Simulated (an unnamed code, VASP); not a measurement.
# MoS2 in two plane-wave programs

Aim: how closely do two programs agree when they are given the same cell, functional and k mesh? The cell is taken from a series of runs on this material, whose earlier steps may have relaxed, scaled, displaced or heated it; both programs get it as it stands.

Calculated with the unnamed code; plane waves, with VASP 6.6.1 beside it; PBEsol with D3(BJ).

### 1. The structure

The cell holds 9 atoms: 3 Mo and 6 S. Cell: a = 3.112 Å, b = 3.112 Å, c = 54.680 Å, α = 90.0°, β = 90.0°, γ = 120.0°. Vacuum lies along c.

Structure file:

```xyz
9
Lattice="3.1117 0.0000 0.0000 -1.5558 2.6948 0.0000 0.0000 0.0000 54.6800" Properties=species:S:1:pos:R:3
Mo    0.0000    1.7965    9.8588
Mo    1.5558    0.8983   15.7200
Mo    0.0000    1.7965   21.5812
S     1.5558    0.8983    8.2942
S     1.5558    0.8983   11.4230
S     0.0000    1.7965   14.1574
S     0.0000    1.7965   17.2826
S     1.5558    0.8983   20.0170
S     1.5558    0.8983   23.1458
```

### 2. VASP: zone-centre phonons, PBEsol with D3(BJ)

Second derivatives magnify differences that forces hide, and they need a tight electronic threshold.

Lines of VASP's logs that name or quote its potential files are left out.

INCAR

```
SYSTEM = MoS2
PREC = Accurate
ENCUT = 500
EDIFF = 1E-08
NELM = 120
ISMEAR = 0
SIGMA = 0.01
LREAL = .FALSE.
ALGO = Normal
GGA = PS
IVDW = 12
NBANDS = 48
LASPH = .TRUE.
LORBIT = 11
LWAVE = .FALSE.
LCHARG = .FALSE.
ISIF = 2
LDIPOL = .TRUE.
IDIPOL = 3
DIPOL = 0.5 0.5 0.287
LVHAR = .TRUE.
IBRION = 6
NFREE = 2
POTIM = 0.015
NSW = 1
GGA_COMPAT = .FALSE.
EFERMI = MIDGAP
NELMDL = -8
KPAR = 2
```

POSCAR

```
MoS2
1.0
    3.1116517719      0.0000000000      0.0000000000
   -1.5558258859      2.6947694822      0.0000000000
    0.0000000000      0.0000000000     54.6799907200
Mo S
3 6
Direct
    0.3333333333      0.6666666667      0.1802999565
    0.6666666666      0.3333333334      0.2874909047
    0.3333333333      0.6666666667      0.3946818529
    0.6666666666      0.3333333334      0.1516867433
    0.6666666666      0.3333333334      0.2089058127
    0.3333333333      0.6666666667      0.2589138694
    0.3333333333      0.6666666667      0.3160679400
    0.6666666666      0.3333333334      0.3660759967
    0.6666666666      0.3333333334      0.4232950661
```

KPOINTS

```
Automatic mesh
0
Gamma
9 9 1
0 0 0
```

Potentials, in the order of the species: Mo_sv and S (PBE family, release 64).

Started as:

```
$ mpirun -np 2 vasp_std
```

Numbers of over 12 decimals in the logs are rounded to 6 here.

Log:

```text
[banner, memory and clock lines left out]
running    2 mpi-ranks, on    1 nodes
 distrk:  each k-point on    1 cores,    2 groups
 distr:  one band on    1 cores,    1 groups

 POSCAR found type information on POSCAR MoS
 POSCAR found :  2 types and       9 ions
|                                                                             |
|               ----> ADVICE to this user running VASP <----                  |
|                                                                             |
|     You enforced a specific xc type in the INCAR file but a different       |
|     [... a line on the potential file left out ...]
|     I HOPE YOU KNOW WHAT YOU ARE DOING!                                     |
|                                                                             |

 LDA part: xc-table for (Slater+PW92), standard interpolation
|                                                                             |
|           W    W    AA    RRRRR   N    N  II  N    N   GGGG   !!!           |
|           W    W   A  A   R    R  NN   N  II  NN   N  G    G  !!!           |
|           W    W  A    A  R    R  N N  N  II  N N  N  G       !!!           |
|           W WW W  AAAAAA  RRRRR   N  N N  II  N  N N  G  GGG   !            |
|           WW  WW  A    A  R   R   N   NN  II  N   NN  G    G                |
|           W    W  A    A  R    R  N    N  II  N    N   GGGG   !!!           |
|                                                                             |
|     One of the lattice vectors is very long (>50 A), but AMIN is rather     |
|     large. This can spoil convergence since charge sloshing might occur     |
|     along the long lattice vector. If problems with convergence are         |
|     observed, try to decrease AMIN to a smaller value (e.g. 0.01).          |
|     Note: This warning only applies if the self-consistency cycle is        |
|     used.                                                                   |
|                                                                             |

 POSCAR, INCAR and KPOINTS ok, starting setup
 FFT: planning ... GRIDC
 FFT: planning ... GRID_SOFT
 FFT: planning ... GRID
 WAVECAR not read
 entering main loop
       N       E                     dE             d eps       ncg     rms          rms(c)
DAV:   1     0.664220204433E+03    0.66422E+03   -0.39495E+04  1488   0.129E+03
DAV:   2    -0.194937389011E+02   -0.68371E+03   -0.66708E+03  1536   0.317E+02
DAV:   3    -0.725927467563E+02   -0.53099E+02   -0.52225E+02  1384   0.815E+01
DAV:   4    -0.743778025090E+02   -0.17851E+01   -0.17688E+01  1552   0.145E+01
DAV:   5    -0.744256374596E+02   -0.47835E-01   -0.47765E-01  1528   0.234E+00
DAV:   6    -0.744273133774E+02   -0.16759E-02   -0.16742E-02  1592   0.401E-01
DAV:   7    -0.744273703589E+02   -0.56981E-04   -0.56970E-04  1584   0.677E-02
DAV:   8    -0.744273722377E+02   -0.18788E-05   -0.18762E-05  1600   0.105E-02    0.467E+01
DAV:   9    -0.712343706284E+02    0.31930E+01   -0.24131E+01  1264   0.232E+01    0.162E+01
DAV:  10    -0.708657371934E+02    0.36863E+00   -0.11441E+01  1248   0.153E+01    0.107E+01
DAV:  11    -0.702247048655E+02    0.64103E+00   -0.25169E+00  1304   0.768E+00    0.372E+00
DAV:  12    -0.702549190227E+02   -0.30214E-01   -0.29954E-01  1512   0.208E+00    0.209E+00
DAV:  13    -0.702273032449E+02    0.27616E-01   -0.11021E-01  1352   0.166E+00    0.496E-01
DAV:  14    -0.702272140645E+02    0.89180E-04   -0.75455E-03  1608   0.383E-01    0.293E-01
[...]
DAV:  20    -0.702271483725E+02   -0.14059E-03   -0.13292E-05  1376   0.107E-02    0.127E-02
DAV:  21    -0.702272337108E+02   -0.85338E-04   -0.51392E-06  1368   0.583E-03    0.125E-02
DAV:  22    -0.702272786556E+02   -0.44945E-04   -0.23047E-06  1376   0.493E-03    0.459E-03
DAV:  23    -0.702273039081E+02   -0.25253E-04   -0.45407E-07  1480   0.247E-03    0.183E-03
DAV:  24    -0.702273382344E+02   -0.34326E-04   -0.80337E-07  1240   0.173E-03    0.197E-03
DAV:  25    -0.702273442205E+02   -0.59861E-05   -0.56512E-08  1176   0.696E-04    0.127E-03
DAV:  26    -0.702273469272E+02   -0.27068E-05   -0.27604E-09   992   0.298E-04    0.936E-04
DAV:  27    -0.702273540001E+02   -0.70729E-05   -0.12989E-07  1048   0.715E-04    0.180E-04
[...]
DAV:   9    -0.702261955671E+02   -0.50049E-08   -0.81618E-09  3272   0.536E-04
  15 F= -.73362430E+02 E0= -.73362430E+02  d E =0.000000E+00
[...]
16 F= -.73361490E+02 E0= -.73361490E+02  d E =0.000000E+00
[...]
17 F= -.73361581E+02 E0= -.73361581E+02  d E =0.000000E+00
[...]
18 F= -.73362424E+02 E0= -.73362424E+02  d E =0.000000E+00
[...]
19 F= -.73362424E+02 E0= -.73362424E+02  d E =0.000000E+00
[...]
20 F= -.73361581E+02 E0= -.73361581E+02  d E =0.000000E+00
 Finite differences progress:
  Degree of freedom:  10/ 10
  Displacement:        1/  2
  Total:              19/ 20
 bond charge predicted
       N       E                     dE             d eps       ncg     rms          rms(c)
DAV:   1    -0.702220128387E+02    0.35274E-02   -0.10076E+00  1168   0.286E+00    0.895E-01
DAV:   2    -0.702251781330E+02   -0.31653E-02   -0.39728E-02  1400   0.729E-01    0.371E-01
DAV:   3    -0.702250920751E+02    0.86058E-04   -0.12160E-03  1344   0.184E-01    0.225E-01
DAV:   4    -0.702250529530E+02    0.39122E-04   -0.42060E-04  1384   0.964E-02    0.596E-02
DAV:   5    -0.702250496230E+02    0.33300E-05   -0.10944E-04  1408   0.504E-02    0.353E-02
DAV:   6    -0.702250466064E+02    0.30166E-05   -0.12809E-05  1456   0.176E-02    0.257E-02
DAV:   7    -0.702250459261E+02    0.68024E-06   -0.24488E-06  1352   0.621E-03    0.159E-02
DAV:   8    -0.702250456935E+02    0.23260E-06   -0.13775E-06  1344   0.450E-03    0.497E-03
DAV:   9    -0.702250458076E+02   -0.11404E-06   -0.31201E-07  1240   0.195E-03    0.178E-03
DAV:  10    -0.702250458613E+02   -0.53688E-07   -0.15170E-08  1160   0.627E-04    0.103E-03
DAV:  11    -0.702250459445E+02   -0.83188E-07   -0.44931E-10   840   0.551E-04    0.334E-04
DAV:  12    -0.702250460145E+02   -0.70083E-07    0.30445E-09   792   0.273E-04    0.282E-04
DAV:  13    -0.702250460213E+02   -0.67585E-08    0.75624E-09   728   0.139E-04
  21 F= -.73361475E+02 E0= -.73361475E+02  d E =0.000000E+00
 Finite differences progress:
  Degree of freedom:  10/ 10
  Displacement:        2/  2
  Total:              20/ 20
```

[end of part 1 of 3]

[Lines on the potential files, build, host, timing and source positions are cut from VASP's logs without a mark.]

[Logs are printed without paths, hosts, clocks, repeated set-up lines and the standing remarks that a program may print on its own settings, such as how far it seeks lower states.]

[Hosts, paths, dates, database ids (printed as entryN), source tags and the programs' standing remarks are cut or masked in the printed files.]

[VASP runs that did not converge can be left out without a line of their own.]
